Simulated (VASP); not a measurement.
# A VASP study of LaPr (RPBE + D3): structure first, properties next, part 5 of 7

Wanted: the relaxed cell of LaPr and its properties. The cell is invented: it takes the structure of a Materials Project entry for YSc (space group 187 there), with all of its atoms replaced by other elements, volume scaled by an estimate. It may not be a known or stable phase.

VASP 6.6.1, plane waves and PAW; the level of theory is named at each step.

Still holding for the runs below: The cell holds one magnetic atom, so no antiferromagnetic order fits into it. The k-mesh is coarse for a metal. Without U or exact exchange f electrons of an open shell on Pr come out too delocalised, which can shrink the cell and pin f bands at the Fermi level.

So far, moment of the cell, from the last line of the log (μB): step 2 (rough relaxation of the start cell) 3.51; step 3 (relaxing cell and atoms (RPBE + D3)) 3.09; step 4 (second relaxation) 3.05. The relaxed cell has a = 3.651, c = 5.981 Å (conventional setting).

The structure was built from a prototype and need not be the compound's stable phase.

## 5. Density, ELF and potential (RPBE + D3)

Level of this step: RPBE with D3, spin-polarised from a ferromagnetic start (one magnetic atom a cell); plane waves and PAW (Pr, La); invented cell (VASP).

A single point on the relaxed cell gives a clean self-consistent state, with density, ELF and potential written out.

INCAR reads:

```
SYSTEM = LaPr
PREC = Accurate
ENCUT = 440
EDIFF = 1E-06
NELM = 100
ISMEAR = 1
SIGMA = 0.2
LREAL = .FALSE.
ALGO = Normal
GGA = RP
IVDW = 11
NBANDS = 19
ISPIN = 2
MAGMOM = 2 0
LMAXMIX = 6
LORBIT = 11
LWAVE = .FALSE.
LCHARG = .TRUE.
ISIF = 2
LELF = .TRUE.
LVHAR = .TRUE.
```

POSCAR reads:

```
LaPr
1.0
    3.6506315030      0.0000000000      0.0000000000
   -1.8253157515      3.1615397670      0.0000000000
    0.0000000000      0.0000000000      5.9810685028
Pr La
1 1
Direct
    0.0000000000      0.0000000000      0.0000000000
    0.3333333300      0.6666666700      0.5000000000
```

KPOINTS reads:

```
Automatic mesh
0
Gamma
7 7 4
0 0 0
```

Potentials, in the order of the species: Pr and La (PBE family, release 64).

Run with:

```console
> mpirun -np 1 vasp_std
```

Log:

```text
[... set-up lines as in an earlier step ...]
 entering main loop
       N       E                     dE             d eps       ncg     rms          rms(c)
DAV:   1     0.255074278855E+03    0.25507E+03   -0.78659E+03  1832   0.185E+03
DAV:   2     0.284249453099E+02   -0.22665E+03   -0.22238E+03  2800   0.385E+02
DAV:   3    -0.886094650769E+01   -0.37286E+02   -0.36098E+02  3237   0.185E+02
DAV:   4    -0.130500807793E+02   -0.41891E+01   -0.40447E+01  3558   0.486E+01
DAV:   5    -0.134661987270E+02   -0.41612E+00   -0.41173E+00  2936   0.126E+01    0.284E+01
DAV:   6    -0.573478115131E+02   -0.43882E+02   -0.67062E+02  2796   0.954E+01    0.632E+01
DAV:   7    -0.741418758630E+01    0.49934E+02   -0.90697E+01  2832   0.103E+02    0.246E+01
DAV:   8    -0.859720680127E+01   -0.11830E+01   -0.22421E+01  3496   0.259E+01    0.102E+01
DAV:   9    -0.965940640151E+01   -0.10622E+01   -0.11318E+01  3256   0.243E+01    0.224E+01
DAV:  10    -0.965368703532E+01    0.57194E-02   -0.12596E+00  3376   0.856E+00    0.165E+01
DAV:  11    -0.946100943097E+01    0.19268E+00   -0.33475E-01  3336   0.585E+00    0.104E+01
DAV:  12    -0.938398997399E+01    0.77019E-01   -0.39334E-01  3416   0.473E+00    0.486E+00
DAV:  13    -0.937067907983E+01    0.13311E-01   -0.66641E-02  3392   0.242E+00    0.283E+00
DAV:  14    -0.939854226969E+01   -0.27863E-01   -0.14262E-01  3351   0.344E+00    0.308E+00
DAV:  15    -0.944889519453E+01   -0.50353E-01   -0.18485E-01  3304   0.341E+00    0.719E+00
DAV:  16    -0.945121177738E+01   -0.23166E-02   -0.17078E-02  3335   0.110E+00    0.699E+00
DAV:  17    -0.941635970792E+01    0.34852E-01   -0.96584E-02  3312   0.317E+00    0.328E+00
DAV:  18    -0.941753856749E+01   -0.11789E-02   -0.19873E-02  3629   0.137E+00    0.199E+00
DAV:  19    -0.942199431049E+01   -0.44557E-02   -0.70784E-03  3281   0.844E-01    0.248E+00
DAV:  20    -0.941999982536E+01    0.19945E-02   -0.14525E-02  3258   0.119E+00    0.113E+00
DAV:  21    -0.942053523622E+01   -0.53541E-03   -0.21485E-03  3516   0.444E-01    0.844E-01
DAV:  22    -0.942037895458E+01    0.15628E-03   -0.40406E-04  3124   0.206E-01    0.731E-01
DAV:  23    -0.942049799246E+01   -0.11904E-03   -0.99497E-04  3437   0.318E-01    0.533E-01
DAV:  24    -0.942071337592E+01   -0.21538E-03   -0.48600E-03  3229   0.604E-01    0.280E-01
DAV:  25    -0.942084674197E+01   -0.13337E-03   -0.60931E-04  3481   0.178E-01    0.367E-01
DAV:  26    -0.942087905337E+01   -0.32311E-04   -0.81111E-05  3271   0.640E-02    0.323E-01
DAV:  27    -0.942091569343E+01   -0.36640E-04   -0.29791E-04  3253   0.164E-01    0.553E-02
DAV:  28    -0.942091547355E+01    0.21988E-06   -0.42893E-05  3087   0.567E-02    0.166E-02
DAV:  29    -0.942092029610E+01   -0.48225E-05   -0.68735E-06  2732   0.270E-02    0.890E-03
DAV:  30    -0.942091822639E+01    0.20697E-05   -0.28966E-06  2445   0.174E-02    0.131E-02
DAV:  31    -0.942092438644E+01   -0.61600E-05   -0.10568E-06  1954   0.152E-02    0.479E-03
DAV:  32    -0.942092502357E+01   -0.63713E-06   -0.11417E-07  1541   0.916E-03
 [... a notice as in an earlier step ...]

   1 F= -.10258430E+02 E0= -.10257011E+02  d E =-.425667E-02  mag=     3.0550
```

Wall time 68 s (1 MPI rank of Intel Xeon 6975P-C (Granite Rapids), shared host); peak memory 0.25 GiB.

OUTCAR, selected parts (step 5):

```text
   ENCUT  =  440.0 eV  32.34 Ry    5.69 a.u.   6.24  6.24 10.23*2*pi/ulx,y,z

   NELECT =      24.0000    total number of electrons

 E-fermi :   7.4500

 spin component 1
 k-point     1 :       0.0000    0.0000    0.0000
  band No.  band energies     occupation
    ...
     10       5.4542      1.00000
     11       7.0332      1.00604
     12       7.1161      1.01990
     13       7.3979      0.71219
     14       7.3979      0.71218
     15       7.8018     -0.01605
     16       7.8018     -0.01605
     17       8.0316     -0.00015
     18       8.6680     -0.00000
     19       8.8176     -0.00000

 k-point     2 :       0.1429   -0.0000    0.0000
  band No.  band energies     occupation
    ...
     10       5.9234      1.00000
     11       6.9820      1.00230
     12       7.1092      1.01839
     13       7.3426      0.88966
     14       7.4227      0.61441
     15       7.7104     -0.03463
     16       7.8056     -0.01530
     17       7.8965     -0.00351
     18       8.1108     -0.00002
     19       8.6285     -0.00000

 Edisp (eV)   -0.83751

  Total      -0.02094    -0.02094    -0.03099     0.00000     0.00000     0.00000
  in kB      -0.48590    -0.48590    -0.71937     0.00000     0.00000     0.00000
  external pressure =       -0.56 kB  Pullay stress =        0.00 kB

 POSITION                                       TOTAL-FORCE (eV/Angst)
 -----------------------------------------------------------------------------------
      0.00000      0.00000      0.00000         0.000000      0.000000      0.000000
     -0.00000      2.10769      2.99053        -0.000000     -0.000000      0.000000
 -----------------------------------------------------------------------------------
    total drift:                                0.000024     -0.000014     -0.000000

  FREE ENERGIE OF THE ION-ELECTRON SYSTEM (eV)
  ---------------------------------------------------
  free  energy   TOTEN  =       -10.2584301416 eV

  energy  without entropy=      -10.2541734752  energy(sigma->0) =      -10.25701125

 magnetization (x)
# of ion       s       p       d       f       tot
--------------------------------------------------
    1       -0.008  -0.031   0.185   2.101   2.246
    2        0.001   0.011   0.037   0.028   0.076
--------------------------------------------------
tot         -0.007  -0.020   0.221   2.128   2.323

[... 4 parts as in an earlier step ...]

[... 17 further parts left out ...]
```

With spin, VASP writes an ELF for each channel.

This step gave:

```
SCF cycles                                        : 32
Fermi energy                                      : 7.45 eV
pressure                                          : -0.05637 GPa
moment of the cell, from the last line of the log : 3.055 μB
```

Valence electrons inside each PAW sphere by angular momentum. Sphere charges, by row:

```
atom  s (e)  p (e)  d (e)  f (e)  tot (e)
 Pr1      2    5.3  0.593  2.161    10.05
 La2  2.062   5.56  0.922  0.098    8.642
```

Spin density in the ac plane at fractional y = 0.000, with atoms of Pr within 0.2 Å of it.

Ten even steps from '_' (0.0 e/Å³) to '@' (3.3 e/Å³), each cell a mean:
```
%%++::__________________::**
==::____________________..::
..__________________________
____________________________
____________________________
____________________________
____________________________
____________________________
____________________________
____________________________
____________________________
____________________________
____________________________
____________________________
____________________________
____________________________
____________________________
____________________________
..__________________________
--..______________________::
##==..__________________::++
@@##::__________________--##
```
Columns run along a (3.7 Å), rows up along c (6.0 Å). Atoms in or near the plane, at fractional coordinates: Pr at (0.00, 0.00).

ELF of up spins in the ac plane at fractional y = 0.000, with atoms of Pr within 0.2 Å of it. It is the smooth field of the valence electrons, not physical close to the nuclei.

Ten even steps from '_' (0.11) to '@' (0.87), each cell a mean:
```
==##%%##--________..==%%%%**
%%%%%%##--____..__..==##%%%%
@@%%**--..__..::..__::==**%%
%%**::____..::--::____..--##
==--..____..::::::..____..--
----::..................::--
**++--..____________..::==++
##**--..__........____::==**
**++::....::======::....--++
++==....::==**##**--....::==
==--....::++####**==::..::--
++--....::==**##**==....::==
**==::....--++++==::....--++
**++--..__..::::::..__..==**
**++--..____________..::==++
==--::....__......__....::==
==::..____..::::....____..--
##++::____..::--::______--**
@@%%++::..__::::..__..--++%%
@@%%%%**--__....__..--##%%%%
++##%%##--________..==%%%%##
..++%%**--________..--##%%==
```
Columns run along a (3.7 Å), rows up along c (6.0 Å). Atoms in or near the plane, at fractional coordinates: Pr at (0.00, 0.00).

Electrostatic potential energy in the ac plane at fractional y = 0.000, with atoms of Pr within 0.2 Å of it. With pseudopotentials it is smooth inside the atoms' cores, unlike the true potential.

Ten even steps from '_' (-58 eV) to '@' (2 eV), each cell a mean:
```
____..==##%%@@@@@@%%##--..__
....--**%%@@@@@@@@%%##++--..
--==++##%%@@@@@@@@@@%%##++==
####%%%%@@@@@@@@@@@@@@%%%%##
%%%%@@@@@@@@@@@@@@@@@@@@@@%%
@@@@@@@@@@@@@@@@@@@@@@@@@@@@
@@@@@@@@@@@@@@@@@@@@@@@@@@@@
@@@@@@@@@@@@@@%%@@@@@@@@@@@@
@@@@@@@@@@%%%%%%%%%%@@@@@@@@
@@@@@@@@%%%%######%%%%@@@@@@
@@@@@@@@%%########%%%%@@@@@@
@@@@@@@@%%%%######%%%%@@@@@@
@@@@@@@@@@%%%%##%%%%@@@@@@@@
@@@@@@@@@@@@%%%%%%@@@@@@@@@@
@@@@@@@@@@@@@@@@@@@@@@@@@@@@
@@@@@@@@@@@@@@@@@@@@@@@@@@@@
@@@@@@@@@@@@@@@@@@@@@@@@@@@@
####%%@@@@@@@@@@@@@@@@%%%%##
++++**%%@@@@@@@@@@@@%%##**++
..::==**%%@@@@@@@@@@%%++--::
____::++##%%@@@@@@%%##==..__
____..==##%%@@@@@@%%**--____
```
Columns run along a (3.7 Å; values clipped at the 3rd and 97th percentile), rows up along c (6.0 Å). Atoms in or near the plane, at fractional coordinates: Pr at (0.00, 0.00).

In this run the pressure is -0.06 GPa, small enough to go on; single stress components reach 0.07 GPa.

## A check: too few bands and LASPH was left off

The main run discussed here is shown in an earlier part, not in this one.

The log of the cell relaxation of LaPr at RPBE with D3 with 33.89 Å³ of cell an atom has this warning:

```text
 -----------------------------------------------------------------------------
|                                                                             |
|               ----> ADVICE to this user running VASP <----                  |
|                                                                             |
|     Your highest band is occupied at some k-points! Unless you are          |
|     performing a calculation for an insulator or semiconductor, without     |
|     unoccupied bands, you have included TOO FEW BANDS!! Please increase     |
|     the parameter NBANDS in file INCAR to ensure that the highest band      |
|     is unoccupied at all k-points. It is always recommended to include      |
|     a few unoccupied bands to accelerate the convergence of                 |
|     molecular-dynamics runs (even for insulators or semiconductors),        |
|     since the presence of unoccupied bands improves wavefunction            |
|     prediction and helps to suppress 'band-crossings'.                      |
|                                                                             |
 -----------------------------------------------------------------------------
```

With 19 bands, the top one's occupation isn't zero at some k points. With no empty band above it, the run can't tell whether further states should be occupied. If they should, the Fermi level and all that follows from it are off.

The input of the same run doesn't set LASPH, which is off by default. Inside the PAW spheres, exchange and correlation then miss part of what the density's non-spherical shape contributes. That usually matters most for d and f shells, such as those of Pr and La, and VASP doesn't warn of it.

The rerun has more bands and turns LASPH on. Changes to INCAR:

```diff
-NBANDS = 19
+NBANDS = 40
+KPAR = 2
+LASPH = .TRUE.
```

KPAR shares the k points among the ranks. The runs side by side:

| run | bands | LASPH | lattice constant a (Å) | lattice constant c (Å) | moment of the cell (μB) | wall time |
| --- | --- | --- | --- | --- | --- | --- |
| first run | 19 | off | 3.651 | 5.981 | 3.053 | 10 min |
| the same again | 19 | off | 3.653 | 5.978 | 3.059 | 14 min |
| test | 32 | on | 3.675 | 6.006 | 3.005 | 16 min |
| rerun | 40 | on | 3.665 | 5.965 | 3.046 | 14 min |

The warning on the bands is gone from the rerun's log. The first run was on 1 MPI rank of Intel Xeon 6975P-C (Granite Rapids), shared host. The new runs used another build of VASP 6.6.1, on 2 MPI ranks of AMD EPYC (Zen 3) in a virtual machine, shared host.

The same test was made on these other runs of the study (* still moving at the end of its series):

| run | quantity | first | rerun | wall time, on various hosts |
| --- | --- | --- | --- | --- |
| RPBE with D3 cell relaxation, first cell vector 3.650 Å | moment of the cell (μB) | 3.089 | 3.048* | 9.4 min (1 rank) → 5.6 min (2 ranks) |
| RPBE with D3 run, first cell vector 3.651 Å (step 5) | pressure (GPa) | -0.06 | 0.19 | 68 s (1 rank) → 1.7 min (2 ranks) |
|  | moment of the cell (μB) | 3.054 | 3.028* |  |

The lattice constant a goes from 3.651 to 3.665 Å (+0.4 %). An open f shell has many self-consistent states close together, and a small change of settings can tip a run from one into another. So part of these changes can be a change of state, and no run here is shown to hold the lowest.

The new values don't simply replace the first ones:

- RPBE with D3 cell relaxation, first cell vector 3.650 Å; RPBE with D3 cell relaxation, first cell vector 3.624 Å. The rerun ends 15 meV a cell above the test before it, so the two hold different electronic states, and their series shows no convergence.
- RPBE with D3 run, first cell vector 3.651 Å (step 5). The rerun ends 14 meV a cell above the test before it, so the two hold different electronic states, and their series shows no convergence.

(Continued in part 6 of 7.)

[Lines on the potential files, build, host, timing and source positions are cut from VASP's logs without a mark.]

[Logs are printed without paths, hosts, clocks, repeated set-up lines and the standing remarks that a program may print on its own settings, such as how far it seeks lower states.]

[Hosts, paths, dates, database ids (printed as entryN), source tags and the programs' standing remarks are cut or masked in the printed files.]

[In band tables of VASP the shares of atoms and orbitals are scaled to a sum of 1 inside the atoms' spheres.]
